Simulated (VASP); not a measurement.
# Ti (P6_3/mmc) in VASP: a series of runs

The runs below take Ti through single point, with PBE.

Everything below comes from runs of VASP 6.6.1. Logs are shortened: lines on timing, memory, paths and dates and some standing lists are left out, and cuts for length are marked.

### 1 The crystal as given

The structure is hexagonal, space group P6_3/mmc (No. 194). Conventional cell: a = 2.950 Å, b = 2.950 Å, c = 4.680 Å, α = 90.00°, β = 90.00°, γ = 120.00°. Ti (site symmetry -6m2) has 12 Ti at 2.89 to 2.95 Å as nearest neighbours.

### 2 Single point, PBE

INCAR reads:

```
ALGO     = Normal         # electronic algorithm
EDIFF    = 1E-7           # SCF threshold, eV
ENCUT    = 520            # plane-wave cutoff, eV
GGA      = PE             # functional
ISIF     = 2              # what is computed and relaxed
ISMEAR   = 0              # smearing method
LASPH    = True           # aspherical terms in the spheres
LCHARG   = False          # write CHGCAR
LREAL    = False          # projectors in reciprocal space
LWAVE    = False          # write WAVECAR
NELM     = 60             # most SCF steps
PREC     = Accurate       # precision mode
SIGMA    = 0.1            # smearing width, eV
```

KPOINTS reads:

```
k-points
0
Gamma
  12 12 6
```

POSCAR reads:

```
Ti
1.0
    2.9500000000      0.0000000000      0.0000000000
   -1.4750000000      2.5547749400      0.0000000000
    0.0000000000      0.0000000000      4.6800000000
Ti
2
Direct
    0.3333333300      0.6666666700      0.2500000000
    0.6666666700      0.3333333300      0.7500000000
```

Potentials or basis: VASP PAW PBE potentials, release 64 (Ti_sv).

Launch:

```bash
$ cat potpaw_PBE.64/Ti_sv/POTCAR > POTCAR
$ mpirun -np 1 vasp_std > vasp.out
```

OUTCAR:

```text
EDIFF = 1E-7
   ENCUT = 520
   GGA = PE
   ISIF = 2
   ISMEAR = 0
   LASPH = True
   LREAL = False
   NELM = 60
   PREC = Accurate

 ion  position               nearest neighbor table
   1  0.333  0.667  0.250-   2 2.89   2 2.89   2 2.89   2 2.89   2 2.89   2 2.89
   2  0.667  0.333  0.750-   1 2.89   1 2.89   1 2.89   1 2.89   1 2.89   1 2.89

  LATTYP: Found a hexagonal cell.
 ALAT       =     2.9500000000
 C/A-ratio  =     1.5864406780

  Lattice vectors:

 A1 = (   2.9500000000,   0.0000000000,   0.0000000000)
 A2 = (  -1.4750000000,   2.5547749400,   0.0000000000)
 A3 = (   0.0000000000,   0.0000000000,   4.6800000000)

Analysis of symmetry for initial positions (statically):
=====================================================================
 Subroutine PRICEL returns:
 Original cell was already a primitive cell.

 Routine SETGRP: Setting up the symmetry group for a
 hexagonal supercell.

 Subroutine GETGRP returns: Found 24 space group operations
 (whereof 12 operations were pure point group operations)
 out of a pool of 24 trial point group operations.

The static configuration has the point symmetry D_3d.
 The point group associated with its full space group is D_6h.

Analysis of symmetry for dynamics (positions and initial velocities):
=====================================================================
 Subroutine PRICEL returns:
 Original cell was already a primitive cell.

 Routine SETGRP: Setting up the symmetry group for a
 hexagonal supercell.

 Subroutine GETGRP returns: Found 24 space group operations
 (whereof 12 operations were pure point group operations)
 out of a pool of 24 trial point group operations.

The dynamic configuration has the point symmetry D_3d.
 The point group associated with its full space group is D_6h.

 Subroutine INISYM returns: Found 24 space group operations
 (whereof 12 operations are pure point group operations),
 and found     1 'primitive' translations

----------------------------------------------------------------------------------------

                                     Primitive cell

  volume of cell :      35.2712

  direct lattice vectors                    reciprocal lattice vectors
     2.950000000  0.000000000  0.000000000     0.338983051  0.195711956  0.000000000
    -1.475000000  2.554774940  0.000000000     0.000000000  0.391423911  0.000000000
     0.000000000  0.000000000  4.680000000     0.000000000  0.000000000  0.213675214

  length of vectors
     2.950000000  2.949999999  4.680000000     0.391423911  0.391423911  0.213675214

  position of ions in fractional coordinates (direct lattice)
     0.333333330  0.666666670  0.250000000
     0.666666670  0.333333330  0.750000000

  ion indices of the primitive-cell ions
   primitive index   ion index
                 1           1
                 2           2

----------------------------------------------------------------------------------------

 KPOINTS: k-points

Automatic generation of k-mesh.
 Grid dimensions read from file:
 generate k-points for:   12   12    6

 Generating k-lattice:

  Cartesian coordinates                     Fractional coordinates (reciprocal lattice)
     0.028248588  0.016309330  0.000000000     0.083333333 -0.000000000  0.000000000
     0.000000000  0.032618659  0.000000000     0.000000000  0.083333333  0.000000000
     0.000000000  0.000000000  0.035612536     0.000000000  0.000000000  0.166666667

  Length of vectors
     0.032618659  0.032618659  0.035612536

  Shift w.r.t. Gamma in fractional coordinates (k-lattice)
     0.000000000  0.000000000  0.000000000

 Subroutine IBZKPT returns following result:
 ===========================================

 Found     76 irreducible k-points:

 Following reciprocal coordinates:
            Coordinates               Weight
  0.000000  0.000000  0.000000      1.000000
  0.083333  0.000000  0.000000      6.000000
  0.166667  0.000000  0.000000      6.000000
  0.250000  0.000000  0.000000      6.000000
  0.333333 -0.000000  0.000000      6.000000
  0.416667  0.000000  0.000000      6.000000
[... 16 lines left out ...]
  0.250000  0.000000  0.166667     12.000000
  0.333333 -0.000000  0.166667     12.000000
 [... further k-points ...]
   k-points           NKPTS =     76   k-points in BZ     NKDIM =     76   number of bands    NBANDS=     16
   number of dos      NEDOS =    301   number of ions     NIONS =      2
   total plane-waves  NPLWV =  20736
   dimension x,y,z NGX =    24 NGY =   24 NGZ =   36
   dimension x,y,z NGXF=    48 NGYF=   48 NGZF=   72
   ions per type =               2
   NGX,Y,Z   is equivalent  to a cutoff of  13.53, 13.53, 12.79 a.u.
   NGXF,Y,Z  is equivalent  to a cutoff of  27.05, 27.05, 25.58 a.u.
 SYSTEM =  unknown system
   PREC   = accura    normal or accurate (medium, high low for compatibility)
   ISTART =      0    job   : 0-new  1-cont  2-samecut
   ICHARG =      2    charge: 1-file 2-atom 10-const
   ISPIN  =      1    spin polarized calculation?
   LNONCOLLINEAR =      F non collinear calculations
   LSORBIT =      F    spin-orbit coupling
   LASPH  =      T    aspherical Exc in radial PAW
   ENCUT  =  520.0 eV  38.22 Ry    6.18 a.u.   5.49  5.49  8.70*2*pi/ulx,y,z
   NELM   =     60;   NELMIN=  2; NELMDL= -5     # of ELM steps
   EDIFF  = 0.1E-06   stopping-criterion for ELM
   LREAL  =      F    real-space projection
   EDIFFG = 0.1E-05   stopping-criterion for IOM
   NSW    =      0    number of steps for IOM
   IBRION =     -1    ionic relax: 0-MD 1-quasi-New 2-CG
   NFREE  =      0    steps in history (QN), initial steepest desc. (CG)
   ISIF   =      2    stress and relaxation
   ISYM   =      2    0-nonsym 1-usesym 2-fastsym
   POTIM  = 0.5000    time-step for ionic-motion
   TEBEG  =    0.0;   TEEND  =   0.0 temperature during run
   PSTRESS=    0.0 pullay stress
   NELECT =      24.0000    total number of electrons
   NUPDOWN=      -1.0000    fix difference up-down
   EMIN   =  10.00;   EMAX   =-10.00  energy-range for DOS
   EFERMI =   0.00;   METHOD = LEGACY
   ISMEAR =     0;   SIGMA  =   0.10  broadening in eV -4-tet -1-fermi 0-gaus
   EFERMI_NEDOS =   21; number of points for ismear=-14 and -15
   IALGO  =     38    algorithm
   IMIX   =      4    mixing-type and parameters
     AMIX     =   0.40;   BMIX     =  1.00
     AMIX_MAG =   1.60;   BMIX_MAG =  1.00
  volume/ion in A,a.u.               =      17.64       119.01
  Fermi-wavevector in a.u.,A,eV,Ry     =   1.439920  2.721055 28.209912  2.073370
  Thomas-Fermi vector in A             =   2.558722
   LORBIT       =      0    0 simple, 1 ext, 2 COOP (PROOUT), +10 PAW based schemes
   GGA     = PE    functional components
   LHFCALC =     F    Hartree Fock is set to
   AEXX    =    0.0000 exact exchange contribution
   IVDW    =     0    specifies the selected vdW correction
   LEPSILON=     F    determine dielectric tensor
   LRPA    =     F    only Hartree local field effects (RPA)
 non-spin polarized calculation
 Gauss-broadening in eV      SIGMA  =   0.10
  energy-cutoff  :      520.00
  volume of cell :       35.27
 maximum number of plane-waves:       971
 NGX is ok and might be reduce to    24
   NGX = 11   NGY = 11   NGZ = 17

 number of electron      24.0000002 magnetization

 Free energy of the ion-electron system (eV)
  ---------------------------------------------------
  ext. energy  EPLUGINS =         0.00000000
  ---------------------------------------------------
  free energy    TOTEN  =       -15.67339712 eV

  energy without entropy =      -15.66267915  energy(sigma->0) =      -15.66803813

 E-fermi :   8.1975     XC(G=0): -11.4257

 val. band max:        8.1701513889   @ k =   0.1667   0.0000   0.0000
 cond. band min:       8.2027456275   @ k =   0.2500   0.2500   0.3333
 fundamental gap:      0.0325942386
 Fermi energy:         8.1974761397

 k-point     1 :       0.0000    0.0000    0.0000
  band No.  band energies     occupation
      1     -48.7105      2.00000
      2     -48.5829      2.00000
      3     -25.2803      2.00000
      4     -24.6667      2.00000
      5     -24.6667      2.00000
      6     -24.6089      2.00000
[... 8 lines left out ...]
     15       9.4270      0.00000
     16       9.4270      0.00000

 k-point     2 :       0.0833    0.0000    0.0000
  band No.  band energies     occupation
      1     -48.7041      2.00000
      2     -48.5803      2.00000
      3     -25.2658      2.00000
      4     -24.6963      2.00000
      5     -24.6766      2.00000
      6     -24.6150      2.00000
[... 8 lines left out ...]
     15       9.3481      0.00000
     16       9.5466      0.00000

 k-point     3 :       0.1667    0.0000    0.0000
  band No.  band energies     occupation
      1     -48.6863      2.00000
      2     -48.5737      2.00000
      3     -25.2246      2.00000
      4     -24.7778      2.00000
      5     -24.7028      2.00000
      6     -24.6849      2.00000
[... 8 lines left out ...]
     15       9.4530      0.00000
     16       9.4646      0.00000

 k-point     4 :       0.2500    0.0000    0.0000
  band No.  band energies     occupation
      1     -48.6607      2.00000
      2     -48.5657      2.00000
      3     -25.1625      2.00000
      4     -24.8903      2.00000
      5     -24.7941      2.00000
      6     -24.7371      2.00000
[... 8 lines left out ...]
     15       9.2128      0.00000
     16      10.0496      0.00000

 k-point     5 :       0.3333   -0.0000    0.0000
  band No.  band energies     occupation
      1     -48.6330      2.00000
      2     -48.5597      2.00000
      3     -25.0896      2.00000
      4     -25.0037      2.00000
      5     -24.8993      2.00000
      6     -24.7702      2.00000
[... 8 lines left out ...]
     15       8.9923      0.00000
     16      10.7189      0.00000

 k-point     6 :       0.4167    0.0000    0.0000
  band No.  band energies     occupation
      1     -48.6100      2.00000
      2     -48.5580      2.00000
      3     -25.0869      2.00000
      4     -25.0218      2.00000
      5     -24.9743      2.00000
      6     -24.7939      2.00000
[... 8 lines left out ...]
     15       9.2146      0.00000
     16      11.2582      0.00000
[... 267 lines left out ...]
 k-point    21 :       0.0833    0.0000    0.1667
  band No.  band energies     occupation
      1     -48.6959      2.00000
      2     -48.5887      2.00000
      3     -25.2249      2.00000
      4     -24.6892      2.00000
      5     -24.6709      2.00000
      6     -24.6699      2.00000
[... 8 lines left out ...]
     15       9.3039      0.00000
     16       9.4148      0.00000

 k-point    22 :       0.1667    0.0000    0.1667
  band No.  band energies     occupation
      1     -48.6788      2.00000
      2     -48.5813      2.00000
      3     -25.1918      2.00000
      4     -24.7682      2.00000
      5     -24.7309      2.00000
      6     -24.6951      2.00000
[... 8 lines left out ...]
     15       9.2167      0.00000
     16       9.6709      0.00000

 k-point    23 :       0.2500    0.0000    0.1667
  band No.  band energies     occupation
      1     -48.6544      2.00000
      2     -48.5721      2.00000
      3     -25.1472      2.00000
      4     -24.8737      2.00000
      5     -24.8277      2.00000
      6     -24.7283      2.00000
[... 8 lines left out ...]
     15       9.1775      0.00000
     16      10.1004      0.00000

 k-point    24 :       0.3333   -0.0000    0.1667
  band No.  band energies     occupation
      1     -48.6281      2.00000
      2     -48.5646      2.00000
      3     -25.1178      2.00000
      4     -24.9654      2.00000
      5     -24.9165      2.00000
      6     -24.7604      2.00000
[... 8 lines left out ...]
     15       9.1513      0.00000
     16      10.7212      0.00000

 [... further k-points ...]

------------------------ aborting loop because EDIFF is reached ----------------------------------------

  FORCE on cell =-STRESS in cart. coord.  units (eV):
  Direction    XX          YY          ZZ          XY          YZ          ZX
  --------------------------------------------------------------------------------------
  -------------------------------------------------------------------------------------
  Total       -0.3843130     -0.3843130     -0.4038096     -0.0000000     -0.0000000      0.0000000
  in kB      -17.4572202    -17.4572202    -18.3428463     -0.0000000     -0.0000000      0.0000000
  external PRESSURE =     -17.7524289 kB  Pullay stress =       0.0000000 kB

 VOLUME and BASIS-vectors are now :
 -----------------------------------------------------------------------------
  energy-cutoff  :      520.00
  volume of cell :       35.27
      direct lattice vectors                 reciprocal lattice vectors
     2.950000000  0.000000000  0.000000000     0.338983051  0.195711956  0.000000000
    -1.475000000  2.554774940  0.000000000     0.000000000  0.391423911  0.000000000
     0.000000000  0.000000000  4.680000000     0.000000000  0.000000000  0.213675214

 POSITION                                       TOTAL-FORCE (eV/Angst)
 -----------------------------------------------------------------------------------
     -0.00000      1.70318      1.17000         0.000000      0.000000      0.000000
      1.47500      0.85159      3.51000        -0.000000     -0.000000      0.000000
 -----------------------------------------------------------------------------------
    total drift:                               -0.000009      0.000005     -0.000000

  FREE ENERGIE OF THE ION-ELECTRON SYSTEM (eV)
  ---------------------------------------------------
  free  energy   TOTEN  =       -15.6733971180 eV

  energy  without entropy=      -15.6626791508  energy(sigma->0) =      -15.66803813
```

It took 23 s on 1 thread of AMD EPYC 9R45 (Zen 5), shared host; peak memory 0.14 GiB.

Results:

* Free energy: -15.6734 eV
* Pressure: -1.8 GPa
* Band gap on the k mesh: none (metal or under the smearing width)

Stress tensor (GPa, compression positive):
```
-1.75  0.00  0.00
 0.00 -1.75  0.00
 0.00  0.00 -1.83
```

### 3 Single point, PBE

INCAR is that of step 2.

KPOINTS reads:

```
k-points
0
Gamma
  15 15 8
```

POSCAR is that of step 2.

Potentials or basis: VASP PAW PBE potentials, release 64 (Ti_sv).

Launch:

```bash
$ cat potpaw_PBE.64/Ti_sv/POTCAR > POTCAR
$ mpirun -np 1 vasp_std > vasp.out
```

It took 40 s on 1 thread of AMD EPYC 9R45 (Zen 5), shared host; peak memory 0.17 GiB.

The run converged. Its results:

```
Free energy            : -15.6741 eV
Pressure               : -1.8 GPa
Band gap on the k mesh : none (metal or under the smearing width)
```

Stress tensor (GPa, compression positive):
```
-1.66  0.00  0.00
 0.00 -1.66  0.00
 0.00  0.00 -1.96
```

Levels at points of the mesh, in eV from the Fermi level:
| k point | band 8 | band 9 | band 10 | band 11 | band 12 | band 13 | band 14 | band 15 | band 16 |
| --- | --- | --- | --- | --- | --- | --- | --- | --- | --- |
| (0.00, 0.00, 0.00) | -32.75 | -6.18 | -2.66 | 0.71 | 0.76 | 0.76 | 0.86 | 1.25 | 1.25 |
| (0.00, 0.00, 0.50) | -32.80 | -4.34 | -4.34 | 0.07 | 0.07 | 0.67 | 0.67 | 0.67 | 0.67 |

### 4 Single point, PBE

INCAR is that of step 3.

KPOINTS reads:

```
k-points
0
Gamma
  18 18 10
```

POSCAR is that of step 3.

Launch:

```bash
$ cat potpaw_PBE.64/Ti_sv/POTCAR > POTCAR
$ mpirun -np 1 vasp_std > vasp.out
```

It took 64 s on 1 thread of AMD EPYC 9R45 (Zen 5), shared host; peak memory 0.2 GiB.

It converged, with:

```yaml
Free_energy: -15.6742 eV
Pressure: -1.8 GPa
Band_gap_on_the_k_mesh: none (metal or under the smearing width)
```

Stress tensor (GPa, compression positive):
```
-1.67  0.00  0.00
 0.00 -1.67  0.00
 0.00  0.00 -2.03
```

Levels at points of the mesh, in eV from the Fermi level:
```tsv
k point	band 10	band 11	band 12	band 13	band 14	band 15
(0.00, 0.00, 0.00)	-2.66	0.70	0.76	0.76	0.85	1.24
(0.50, 0.00, 0.00)	-2.12	-1.82	-0.65	0.48	0.60	1.14
(0.00, 0.00, 0.50)	-4.35	0.07	0.07	0.67	0.67	0.67
(0.50, 0.00, 0.50)	-2.51	-0.81	-0.81	1.28	1.28	1.69
```

### 5 Single point, PBE

INCAR is that of step 4.

KPOINTS reads:

```
k-points
0
Gamma
  21 21 12
```

POSCAR is that of step 4.

Potentials or basis: VASP PAW PBE potentials, release 64 (Ti_sv).

Launch:

```bash
$ cat potpaw_PBE.64/Ti_sv/POTCAR > POTCAR
$ mpirun -np 1 vasp_std > vasp.out
```

OUTCAR:

```text
EDIFF = 1E-7
   ENCUT = 520
   GGA = PE
   ISIF = 2
   ISMEAR = 0
   LASPH = True
   LREAL = False
   NELM = 60
   PREC = Accurate

 ion  position               nearest neighbor table
   1  0.333  0.667  0.250-   2 2.89   2 2.89   2 2.89   2 2.89   2 2.89   2 2.89
   2  0.667  0.333  0.750-   1 2.89   1 2.89   1 2.89   1 2.89   1 2.89   1 2.89

  LATTYP: Found a hexagonal cell.
 ALAT       =     2.9500000000
 C/A-ratio  =     1.5864406780

  Lattice vectors:

[... 646 lines left out ...]

------------------------ aborting loop because EDIFF is reached ----------------------------------------

  FORCE on cell =-STRESS in cart. coord.  units (eV):
  Direction    XX          YY          ZZ          XY          YZ          ZX
  --------------------------------------------------------------------------------------
  -------------------------------------------------------------------------------------
  Total       -0.3701861     -0.3701861     -0.4332866     -0.0000000     -0.0000000      0.0000000
  in kB      -16.8155134    -16.8155134    -19.6818227     -0.0000000     -0.0000000      0.0000000
  external PRESSURE =     -17.7709498 kB  Pullay stress =       0.0000000 kB

 VOLUME and BASIS-vectors are now :
 -----------------------------------------------------------------------------
  energy-cutoff  :      520.00
  volume of cell :       35.27
      direct lattice vectors                 reciprocal lattice vectors
     2.950000000  0.000000000  0.000000000     0.338983051  0.195711956  0.000000000
    -1.475000000  2.554774940  0.000000000     0.000000000  0.391423911  0.000000000
     0.000000000  0.000000000  4.680000000     0.000000000  0.000000000  0.213675214

 POSITION                                       TOTAL-FORCE (eV/Angst)
 -----------------------------------------------------------------------------------
     -0.00000      1.70318      1.17000        -0.000000      0.000000      0.000000
      1.47500      0.85159      3.51000         0.000000     -0.000000      0.000000
 -----------------------------------------------------------------------------------
    total drift:                               -0.000009      0.000005     -0.000000

  FREE ENERGIE OF THE ION-ELECTRON SYSTEM (eV)
  ---------------------------------------------------
  free  energy   TOTEN  =       -15.6740061177 eV

  energy  without entropy=      -15.6639388073  energy(sigma->0) =      -15.66897246
```

stdout:

```text
POSCAR found type information on POSCAR Ti
 POSCAR found :  1 types and       2 ions
 scaLAPACK will be used
 LDA part: xc-table for (Slater+PW92), standard interpolation
 POSCAR, INCAR and KPOINTS ok, starting setup
 FFT: planning ... GRIDC
 FFT: planning ... GRID_SOFT
 FFT: planning ... GRID
 WAVECAR not read
 entering main loop
```

Run time: 95 s. Hardware: 1 thread of AMD EPYC 9R45 (Zen 5), shared host; peak memory 0.25 GiB.

Results:

* Free energy: -15.6740 eV
* Pressure: -1.8 GPa
* Band gap on the k mesh: none (metal or under the smearing width)

[end of part 1 of 2]

The «fundamental gap» in VASP's log is the distance between the sampled levels on either side of the Fermi energy, which even a metal has on a finite mesh.
